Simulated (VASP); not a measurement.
# ZrC with r2SCAN + rVV10: from relaxation to properties, part 3 of 7

Wanted: the relaxed cell of ZrC and its properties. The start is a cell from a database of measured crystal structures.

VASP 6.6.1; r2SCAN with rVV10; plane waves and PAW (Zr_sv, C).

So far. Step 3 (Second relaxation): It ends with forces that vanish by symmetry and a pressure of -0.02 GPa. The volume moved by under 0.01 %: the run met its threshold at the first step. Step 4 (Density, ELF and potential (r2SCAN + rVV10)): In this run the pressure is -0.02 GPa, small enough to go on.

The database entry behind the starting cell differs from later determinations by our own check (an axis about 0.7 % long against later determinations), so it need not match the best structure at ambient conditions.

## 5. Bands along the symmetry lines (r2SCAN + rVV10)

Levels along the symmetry lines show where the bands peak and cross; KPOINTS_OPT computes them in the converged potential.

File INCAR:

```
SYSTEM = ZrC
PREC = Accurate
ENCUT = 520
EDIFF = 1E-06
NELM = 100
ISMEAR = 0
SIGMA = 0.05
LREAL = .FALSE.
ALGO = Normal
METAGGA = R2SCAN
LUSE_VDW = .TRUE.
IVDW_NL = 2
BPARAM = 11.95
CPARAM = 0.0093
LASPH = .TRUE.
NBANDS = 20
LORBIT = 11
LWAVE = .FALSE.
LCHARG = .FALSE.
KPAR = 2
```

File POSCAR:

```
ZrC
1.0
    0.0000000000      2.3531333635      2.3531333635
    2.3531333635      0.0000000000      2.3531333635
    2.3531333635      2.3531333635      0.0000000000
Zr C
1 1
Direct
    0.5000000000      0.5000000000      0.5000000000
    0.0000000000      0.0000000000      0.0000000000
```

File KPOINTS:

```
Automatic mesh
0
Gamma
10 10 10
0 0 0
```

File KPOINTS_OPT:

```
Line mode
16
Line-mode
Reciprocal
  0.00000000   0.00000000   0.00000000 GAMMA
  0.50000000   0.00000000   0.50000000 X

  0.50000000   0.00000000   0.50000000 X
  0.50000000   0.25000000   0.75000000 W

  0.50000000   0.25000000   0.75000000 W
  0.37500000   0.37500000   0.75000000 K

  0.37500000   0.37500000   0.75000000 K
  0.00000000   0.00000000   0.00000000 GAMMA

  0.00000000   0.00000000   0.00000000 GAMMA
  0.50000000   0.50000000   0.50000000 L

  0.50000000   0.50000000   0.50000000 L
  0.62500000   0.25000000   0.62500000 U

  0.62500000   0.25000000   0.62500000 U
  0.50000000   0.25000000   0.75000000 W

  0.50000000   0.25000000   0.75000000 W
  0.50000000   0.50000000   0.50000000 L

  0.50000000   0.50000000   0.50000000 L
  0.37500000   0.37500000   0.75000000 K

  0.62500000   0.25000000   0.62500000 U
  0.50000000   0.00000000   0.50000000 X
```

Potentials, in the order of the species: Zr_sv and C (PBE family, release 64).

Run with:

```bash
$ mpirun -np 2 vasp_std
```

The program printed:

```text
[... set-up lines as in an earlier step ...]
 entering main loop
       N       E                     dE             d eps       ncg     rms          rms(c)
Total rVV10 correction in eV:      0.2325529    16.0595469
Total rVV10 correction in eV:      0.2325529    16.0595469
DAV:   1     0.887942261137E+02    0.88794E+02   -0.83502E+03  1888   0.833E+02
DAV:   2    -0.367476734964E+02   -0.12554E+03   -0.11662E+03  2168   0.246E+02
DAV:   3    -0.439165234940E+02   -0.71688E+01   -0.69418E+01  3120   0.460E+01
DAV:   4    -0.441043913656E+02   -0.18787E+00   -0.18763E+00  2236   0.534E+00
DAV:   5    -0.441062695417E+02   -0.18782E-02   -0.18781E-02  2272   0.465E-01    0.216E+01
Total rVV10 correction in eV:      0.2394911    16.0595469
Total rVV10 correction in eV:      0.2394911    16.0595469
DAV:   6    -0.343345902066E+02    0.97717E+01   -0.45960E+00  2544   0.185E+01    0.583E+00
Total rVV10 correction in eV:      0.2361520    16.0595469
Total rVV10 correction in eV:      0.2361520    16.0595469
DAV:   7    -0.344648385455E+02   -0.13025E+00   -0.31421E-01  2084   0.351E+00    0.428E+00
Total rVV10 correction in eV:      0.2335178    16.0595469
Total rVV10 correction in eV:      0.2335178    16.0595469
DAV:   8    -0.344917429560E+02   -0.26904E-01   -0.92730E-02  2388   0.252E+00    0.237E+00
Total rVV10 correction in eV:      0.2343610    16.0595469
Total rVV10 correction in eV:      0.2343610    16.0595469
DAV:   9    -0.344864763898E+02    0.52666E-02   -0.86826E-03  2152   0.836E-01    0.535E-01
Total rVV10 correction in eV:      0.2354029    16.0595469
Total rVV10 correction in eV:      0.2354029    16.0595469
DAV:  10    -0.344868100961E+02   -0.33371E-03   -0.28997E-03  2592   0.427E-01    0.140E-01
Total rVV10 correction in eV:      0.2353453    16.0595469
Total rVV10 correction in eV:      0.2353453    16.0595469
DAV:  11    -0.344867150517E+02    0.95044E-04   -0.81906E-05  2364   0.104E-01    0.305E-02
Total rVV10 correction in eV:      0.2353617    16.0595469
Total rVV10 correction in eV:      0.2353617    16.0595469
DAV:  12    -0.344867044352E+02    0.10617E-04   -0.26828E-05  2412   0.395E-02    0.165E-02
Total rVV10 correction in eV:      0.2353767    16.0595469
Total rVV10 correction in eV:      0.2353767    16.0595469
DAV:  13    -0.344867056666E+02   -0.12314E-05   -0.22182E-06  2184   0.126E-02    0.192E-03
Total rVV10 correction in eV:      0.2353743    16.0595469
Total rVV10 correction in eV:      0.2353743    16.0595469
DAV:  14    -0.344867057852E+02   -0.11854E-06   -0.12723E-07  1112   0.240E-03
Total rVV10 correction in eV:      0.2353752    16.0595469
Total rVV10 correction in eV:      0.2353752    16.0595469
Total rVV10 correction in eV:      0.2353754    16.0595469
Total rVV10 correction in eV:      0.2353754    16.0595469
   1 F= -.34486706E+02 E0= -.34486533E+02  d E =-.345370E-03
 Start KPOINTS_OPT (optional k-point list driver)
k-point batch [1-47\160]
       N       E                     dE             ncg
DAV:   1    -0.337615170382E+03   -0.28617E+05     1880
DAV:   2    -0.633479689201E+04   -0.59972E+04     2228
DAV:   3    -0.661525261221E+04   -0.28046E+03     3048
DAV:   4    -0.662344539617E+04   -0.81928E+01     2176
DAV:   5    -0.662350041556E+04   -0.55019E-01     2308
DAV:   6    -0.662350153611E+04   -0.11206E-02     2212
DAV:   7    -0.662350157339E+04   -0.37279E-04     2268
DAV:   8    -0.662350157475E+04   -0.13588E-05     1748
DAV:   9    -0.662350157482E+04   -0.75429E-07     1204
[...]
k-point batch [142-160\160]
       N       E                     dE             ncg
DAV:   1     0.176696937901E+05   -0.13219E+05      760
DAV:   2     0.152218445024E+05   -0.24478E+04      892
DAV:   3     0.151033111236E+05   -0.11853E+03     1324
DAV:   4     0.151017898220E+05   -0.15213E+01      836
DAV:   5     0.151017791691E+05   -0.10653E-01      976
DAV:   6     0.151017790538E+05   -0.11528E-03      880
DAV:   7     0.151017790511E+05   -0.27250E-05     1012
DAV:   8     0.151017790510E+05   -0.57858E-07      676
```

Elapsed: 3.6 min, on 2 MPI ranks of AMD EPYC 7R43, shared host; peak memory 0.49 GiB; 7.1 min of CPU time.

From OUTCAR (step 5):

```text
   k-points           NKPTS =     47   k-points in BZ     NKDIM =     47   number of bands    NBANDS=     20

   NELECT =      16.0000    total number of electrons

 E-fermi :   9.6029

 k-point     1 :       0.0000    0.0000    0.0000
  band No.  band energies     occupation
      1     -40.2166      2.00000
      2     -17.2234      2.00000
      3     -17.2234      2.00000
      4     -17.2234      2.00000
      5      -2.4329      2.00000
      6      10.5226      0.00000
      7      10.5226      0.00000
      8      10.5227      0.00000
      9      10.9038      0.00000
     10      10.9038      0.00000
    ...

  Total       -0.0024195     -0.0024195     -0.0024195      0.0000000      0.0000000     -0.0000000
  in kB       -0.1487542     -0.1487542     -0.1487542      0.0000000      0.0000000     -0.0000000
  external PRESSURE =      -0.1487542 kB  Pullay stress =       0.0000000 kB

  FREE ENERGIE OF THE ION-ELECTRON SYSTEM (eV)
  ---------------------------------------------------
  free  energy   TOTEN  =       -34.4867057852 eV

  energy  without entropy=      -34.4863604150  energy(sigma->0) =      -34.48653310

[... 9 parts as in an earlier step ...]

[... 8 further parts left out ...]
```

Numbers from this step:

```
bands    : 20
pressure : -0.01488 GPa
```

Electronic bands along the path, in eV, zero at the Fermi level; # counts the bands kept:

```
          point      #1     #2     #3     #4     #5    #6    #7    #8
              Γ  -12.04   0.92   0.92   0.92   1.30  1.30  1.30  2.95
0.53 of the way  -10.73  -3.53  -0.59  -0.41  -0.41  3.79  5.15  5.15
              X  -10.89  -2.23  -1.64   0.00   0.00  4.61  5.96  5.96
0.53 of the way  -10.53  -2.35  -2.19  -1.72   1.41  5.30  5.97  6.10
              W  -10.19  -2.80  -2.45  -2.45   3.53  3.53  5.97  7.33
0.47 of the way  -10.22  -2.99  -2.44  -2.11   2.42  4.52  5.91  7.31
              K  -10.25  -3.14  -2.42  -1.70   1.67  5.18  5.71  7.65
0.47 of the way  -10.20  -3.78  -2.55  -1.95   2.72  3.92  4.64  5.79
              Γ  -12.04   0.92   0.92   0.92   1.30  1.30  1.30  2.95
0.53 of the way  -10.60  -3.12  -2.03  -2.03   2.97  2.97  3.15  7.44
              L   -8.94  -5.48  -3.10  -3.10   4.79  4.79  5.69  6.92
0.47 of the way   -9.43  -4.75  -2.77  -2.71   3.58  4.76  5.32  8.45
              U  -10.25  -3.14  -2.42  -1.70   1.67  5.18  5.71  7.65
0.47 of the way  -10.22  -3.02  -2.44  -2.04   2.27  4.64  5.89  7.36
              W  -10.19  -2.80  -2.45  -2.45   3.53  3.53  5.97  7.33
0.47 of the way   -9.68  -4.29  -2.63  -2.51   3.59  4.00  5.62  8.31
              L   -8.94  -5.48  -3.10  -3.10   4.79  4.79  5.69  6.92
0.53 of the way   -9.55  -4.55  -2.70  -2.60   3.34  4.77  5.30  8.43
              K  -10.25  -3.14  -2.42  -1.70   1.67  5.18  5.71  7.65
      jump to U  -10.25  -3.14  -2.42  -1.70   1.67  5.18  5.71  7.65
0.47 of the way  -10.69  -2.30  -2.17  -0.71   0.50  5.72  5.73  5.91
              X  -10.89  -2.23  -1.64   0.00   0.00  4.61  5.96  5.96
```

Of the projections kept (Zr, C), the largest for each band there; the rest of the weight can lie on other orbitals:

```
point      #1       #2       #3       #4       #5       #6       #7       #8
    Γ  C 0.74   C 0.96   C 0.96   C 0.96  Zr 1.00  Zr 1.00  Zr 1.00  Zr 1.00
    X  C 0.71   C 0.68  Zr 1.00   C 0.87   C 0.87  Zr 1.00  Zr 1.00  Zr 1.00
    W  C 0.74   C 0.51  Zr 0.54  Zr 0.54  Zr 0.71  Zr 0.71  Zr 1.00  Zr 0.85
    K  C 0.74  Zr 0.59   C 0.55   C 0.53  Zr 0.73  Zr 1.00  Zr 0.83  Zr 0.83
    Γ  C 0.74   C 0.96   C 0.96   C 0.96  Zr 1.00  Zr 1.00  Zr 1.00  Zr 1.00
    L  C 0.85  Zr 0.61  Zr 0.58  Zr 0.58  Zr 0.97  Zr 0.97  Zr 0.77  Zr 0.56
```

The electronic bands as a text plot (rows in eV, shown from -8.0 to 3.0 only):

```
    2.7 | *          *       * *  *  *       *   *          *
    2.3 |              * *    * *   **        * *
    1.8 |*          *   *      *   **          *             *
    1.4 |*                      ****
    0.9 |**        *              *                           *
    0.4 |* *      *              * *                           *
    0.0 | ***  ***              *  *                            *
   -0.5 |   ***   *             *   *                          *
   -0.9 | *   *                **   *
   -1.4 |      **  *          **     *                        *
   -1.8 |  *     ***    **   **      **       ***            * **
   -2.3 |        ************  *             ********       *****
   -2.8 |   *   *    **    ****        **  ***   ** ***   *** *
   -3.2 |      *       **             *  **    **  *   ***   *
   -3.7 |    **          *   *                *     *
   -4.1 |                 * *          *     *              *
   -4.6 |                  *                *        *     *
   -5.0 |                               *  *          *   *
   -5.5 |                                **            ***
   -5.9 |
   -6.4 |
   -6.9 |
   -7.3 |
   -7.8 |
         Γ       X    W  K        Γ      L     U  W     L   K|U X
```

There is no gap at this level.

Of the bands kept, 4 cross the Fermi level on this path.

## 6. Density of states (r2SCAN + rVV10)

A density of states needs more k-points than a total energy; ISMEAR = -5 takes tetrahedra, and LORBIT projects the states on the PAW spheres. The mesh is finer than in the run before.

Changes to INCAR since step 5:

```diff
@@ -5,3 +5,3 @@
 NELM = 100
-ISMEAR = 0
+ISMEAR = -5
 SIGMA = 0.05
@@ -20 +20,2 @@
 KPAR = 2
+NEDOS = 2001
```

POSCAR is that of step 5.

File KPOINTS:

```
Automatic mesh
0
Gamma
14 14 14
0 0 0
```

Run with:

```bash
$ mpirun -np 2 vasp_std
```

The program printed:

```text
[... set-up lines as in an earlier step ...]
 entering main loop
       N       E                     dE             d eps       ncg     rms          rms(c)
Total rVV10 correction in eV:      0.2325529    16.0595469
Total rVV10 correction in eV:      0.2325529    16.0595469
DAV:   1     0.898669766497E+02    0.89867E+02   -0.83281E+03  4160   0.836E+02
DAV:   2    -0.367304409802E+02   -0.12660E+03   -0.11811E+03  4796   0.246E+02
DAV:   3    -0.439153771664E+02   -0.71849E+01   -0.69582E+01  6984   0.463E+01
DAV:   4    -0.441048439082E+02   -0.18947E+00   -0.18915E+00  4888   0.541E+00
DAV:   5    -0.441067227839E+02   -0.18789E-02   -0.18789E-02  5064   0.491E-01    0.216E+01
Total rVV10 correction in eV:      0.2395308    16.0595469
Total rVV10 correction in eV:      0.2395308    16.0595469
DAV:   6    -0.343355525790E+02    0.97712E+01   -0.45919E+00  5576   0.185E+01    0.582E+00
Total rVV10 correction in eV:      0.2361842    16.0595469
Total rVV10 correction in eV:      0.2361842    16.0595469
DAV:   7    -0.344668906251E+02   -0.13134E+00   -0.32245E-01  4616   0.353E+00    0.429E+00
Total rVV10 correction in eV:      0.2335079    16.0595469
Total rVV10 correction in eV:      0.2335079    16.0595469
DAV:   8    -0.344936831464E+02   -0.26793E-01   -0.93943E-02  5232   0.253E+00    0.240E+00
Total rVV10 correction in eV:      0.2343605    16.0595469
Total rVV10 correction in eV:      0.2343605    16.0595469
DAV:   9    -0.344883402275E+02    0.53429E-02   -0.88936E-03  4788   0.845E-01    0.530E-01
Total rVV10 correction in eV:      0.2354043    16.0595469
Total rVV10 correction in eV:      0.2354043    16.0595469
DAV:  10    -0.344886363314E+02   -0.29610E-03   -0.28692E-03  5748   0.423E-01    0.138E-01
Total rVV10 correction in eV:      0.2353283    16.0595469
Total rVV10 correction in eV:      0.2353283    16.0595469
DAV:  11    -0.344885561001E+02    0.80231E-04   -0.78619E-05  5308   0.997E-02    0.288E-02
Total rVV10 correction in eV:      0.2353558    16.0595469
Total rVV10 correction in eV:      0.2353558    16.0595469
DAV:  12    -0.344885477043E+02    0.83959E-05   -0.25452E-05  5568   0.397E-02    0.142E-02
Total rVV10 correction in eV:      0.2353594    16.0595469
Total rVV10 correction in eV:      0.2353594    16.0595469
DAV:  13    -0.344885476607E+02    0.43542E-07   -0.15640E-06  4332   0.100E-02
Total rVV10 correction in eV:      0.2353596    16.0595469
Total rVV10 correction in eV:      0.2353596    16.0595469
Total rVV10 correction in eV:      0.2353592    16.0595469
Total rVV10 correction in eV:      0.2353592    16.0595469
   1 F= -.34488548E+02 E0= -.34488548E+02  d E =0.000000E+00
 -----------------------------------------------------------------------------
|                                                                             |
|           W    W    AA    RRRRR   N    N  II  N    N   GGGG   !!!           |
|           W    W   A  A   R    R  NN   N  II  NN   N  G    G  !!!           |
|           W    W  A    A  R    R  N N  N  II  N N  N  G       !!!           |
|           W WW W  AAAAAA  RRRRR   N  N N  II  N  N N  G  GGG   !            |
|           WW  WW  A    A  R   R   N   NN  II  N   NN  G    G                |
|           W    W  A    A  R    R  N    N  II  N    N   GGGG   !!!           |
|                                                                             |
|     Tetrahedron method does not include variations of the Fermi             |
|     occupations, so forces and stress will be inaccurate. We suggest        |
|     using a different smearing scheme ISMEAR = 1 or 2 for metals in         |
|     relaxations.                                                            |
|                                                                             |
 -----------------------------------------------------------------------------
```

The job ended after 2.8 min (2 MPI ranks; peak memory 0.53 GiB).

OUTCAR, selected parts (step 6):

```text
   k-points           NKPTS =    104   k-points in BZ     NKDIM =    104   number of bands    NBANDS=     20

   NELECT =      16.0000    total number of electrons

 E-fermi :   9.6450

 k-point     1 :       0.0000    0.0000    0.0000
  band No.  band energies     occupation
      1     -40.2163      2.00000
      2     -17.2232      2.00000
      3     -17.2232      2.00000
      4     -17.2232      2.00000
      5      -2.4335      2.00000
      6      10.5217     -0.97432
      7      10.5217      0.00000
      8      10.5217      0.00000
      9      10.9035      0.00000
     10      10.9035      0.00000
    ...

  Total       -0.0082321     -0.0082321     -0.0082321      0.0000000      0.0000000      0.0000000
  in kB       -0.5061156     -0.5061156     -0.5061156      0.0000000      0.0000000      0.0000000
  external PRESSURE =      -0.5061156 kB  Pullay stress =       0.0000000 kB

  FREE ENERGIE OF THE ION-ELECTRON SYSTEM (eV)
  ---------------------------------------------------
  free  energy   TOTEN  =       -34.4885476607 eV

  energy  without entropy=      -34.4885476607  energy(sigma->0) =      -34.48854766

[... 7 parts as in an earlier step ...]

[... 10 further parts left out ...]
```

With tetrahedra the forces and stress of a metal are not exact derivatives of the energy.

Numbers from this step:

| Property | Result |
| --- | --- |
| SCF cycles | 13 |
| irreducible k-points | 104 |
| Fermi energy | 9.645 eV |
| pressure | -0.05061 GPa |
| DOS at the Fermi level | 0.2284 states/eV/cell |

The density of states has structure finer than the step of the table below, so its rows give means over 0.5 eV, whole bins alone (the curve runs from -12.0 to 2.84 eV). Peaks (eV: height): total -10.08: 1.67, -2.47: 5.04; Zr d -10.16: 0.143, -2.47: 1.17; C p -2.47: 1.23; Zr p -9.82: 0.0806, -2.47: 0.260; Zr s -10.68: 0.0409, -4.35: 0.0788.

States under -12.0 eV and over 2.8 eV are left out. The density of states by energy, zero at the Fermi level; means over each step; values in states/eV/cell:

```
energy (eV)   total     Zr d      C p     Zr p     Zr s      C s
      -11.5   0.134   3.1e-4   3.5e-4  0.00283   0.0141   0.0493
      -11.0   0.343   0.0158   8.7e-4  0.00929   0.0227    0.136
      -10.5    1.19    0.101  0.00239   0.0361   0.0372    0.502
      -10.0    1.58    0.121  0.00322   0.0701   0.0248    0.691
       -9.5   0.649   0.0307  0.00153   0.0400  0.00684    0.293
       -9.0  0.0754  0.00124   1.1e-4  0.00588   4.2e-4   0.0351
       -8.5       0        0        0        0        0        0
       -8.0       0        0        0        0        0        0
       -7.5       0        0        0        0        0        0
       -7.0       0        0        0        0        0        0
       -6.5       0        0        0        0        0        0
       -6.0       0        0        0        0        0        0
       -5.5  0.0421  0.00693  0.00775   2.3e-4  0.00457   2.5e-4
       -5.0   0.280   0.0472   0.0533  0.00292   0.0276  0.00244
       -4.5   0.685    0.122    0.140   0.0103   0.0578  0.00635
       -4.0    1.01    0.183    0.219   0.0221   0.0698  0.00968
       -3.5   0.935    0.168    0.216   0.0300   0.0501  0.00824
       -3.0    1.49    0.396    0.379   0.0393   0.0211  0.00704
       -2.5    3.69    0.911    0.915    0.164  0.00860   0.0105
       -2.0    1.85    0.538    0.441   0.0510  0.00560  0.00539
       -1.5   0.984    0.276    0.254   0.0235  0.00334  0.00305
       -1.0   0.620    0.148    0.182   0.0166  0.00192  0.00180
       -0.5   0.350   0.0695    0.113   0.0108   7.3e-4   6.8e-4
        0.0   0.220   0.0493   0.0650  0.00651   4.5e-4   3.7e-4
        0.5   0.305   0.0980   0.0680  0.00656  0.00131   8.7e-4
        1.0   0.420    0.178   0.0675  0.00500  0.00240  0.00167
        1.5   0.570    0.283   0.0708  0.00384  0.00348  0.00251
        2.0   0.646    0.338   0.0746  0.00298  0.00446  0.00337
        2.5   0.746    0.413   0.0799  0.00244  0.00524  0.00453
```

The finer mesh and the other smearing move the Fermi level by +0.04 eV from the 10×10×10 run, a small shift, which tests the Fermi level alone. Of the states within 0.3 eV of the Fermi level, the largest shares in the PAW spheres are C p 29 % and Zr d 23 %. The rest lies in smaller channels or between the spheres.

[end of part 3 of 7]

[Lines on the potential files, build, host, timing and source positions are cut from VASP's logs without a mark.]

[Logs are printed without paths, hosts, clocks, repeated set-up lines and the standing remarks that a program may print on its own settings, such as how far it seeks lower states.]

[Hosts, paths, dates, database ids (printed as entryN), source tags and the programs' standing remarks are cut or masked in the printed files.]
